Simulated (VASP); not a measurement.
Runs of VASP 6.6.1 on MgO (ke600). The structure is that of space group Fm-3m (No. 225), or close to it. The cells are those of the table. 

```csv
task,potentials or basis,cell,k mesh,cutoff (eV),smearing,second run,gap on the mesh (eV),pressure (GPa),relaxed volume (Å³/atom)
single point,"VASP PAW LDA potentials, release 64 (Mg_sv, O)","a = 2.942 Å, angles 60.0°, 2 atoms",8 × 8 × 8,600,gaussian 0.1 eV,valence_matched,5.04,0.1,-
relaxation of cell and atoms,"VASP PAW LDA potentials, release 64 (Mg_sv, O)","relaxed from a = 2.942 Å, angles 60.0°, 2 atoms",10 × 10 × 10,600,gaussian 0.02 eV,valence_matched,5.03,0.0,(b)
relaxation of cell and atoms,"VASP PAW LDA potentials, release 64 (Mg, O)","relaxed from a = 2.942 Å, angles 60.0°, 2 atoms",10 × 10 × 10,600,gaussian 0.02 eV,-,5.15,0.0,(a)
single point,"VASP PAW LDA potentials, release 64 (Mg, O)","a = 2.942 Å, angles 60.0°, 2 atoms",8 × 8 × 8,520,gaussian 0.1 eV,-,5.02,-1.9,-
single point,"VASP PAW LDA potentials, release 64 (Mg_sv, O)","a = 2.942 Å, angles 60.0°, 2 atoms",10 × 10 × 10,600,gaussian 0.02 eV,valence_matched,5.04,0.2,-
single point,"VASP PAW LDA potentials, release 64 (Mg, O)","a = 2.942 Å, angles 60.0°, 2 atoms",10 × 10 × 10,520,gaussian 0.02 eV,-,5.02,-1.9,-
```

Alike in all rows: level LDA; no spin polarisation.

Estimate the missing entries.

(a) 8.89; (b) 9.02.

Caveats: the cutoff is under 1.25 times the usual one of these potentials, so pressure, stress and relaxed cells hold a basis-set (Pulay) error (some runs).

The runs don't all hold the same shells in valence.

A second look at the settings:

A setting needs another look in some of the VASP runs behind these results. With these potentials the plane-wave cutoff is too low for an accurate stress. An incomplete basis shows most in the stress, where it acts as a false pressure (Pulay stress), and so also in a relaxed cell. The usual choice for stresses is about 1.3 times the largest ENMAX.

The runs in the next table were repeated with the change shown and all else as before. No other runs are compared here.

| run | change | quantity | first run | second run |
| --- | --- | --- | --- | --- |
| MgO, LDA, 10×10×10 mesh, Mg_sv, relaxed cell | ENCUT 600 → 650 | relaxed volume per atom (Å³) | 9.02 | 9.00 |
| MgO, LDA, 8×8×8 mesh, Mg_sv, fixed geometry | ENCUT 600 → 650 | gap on the k mesh (eV) | 5.04 | 5.04 |
| MgO, LDA, 10×10×10 mesh, Mg_sv, fixed geometry | ENCUT 600 → 650 | gap on the k mesh (eV) | 5.04 | 5.04 |

The values in the table hardly move, which could only be known by checking.

All runs used VASP 6.6.1, the later ones in a build with local bug fixes that don't change this comparison. The second runs took 6.5 s to 9.4 s each on one core of an Intel Xeon, on a shared host.

The runs were started with:

```sh
mpirun -np 1 vasp_std > vasp.out
```
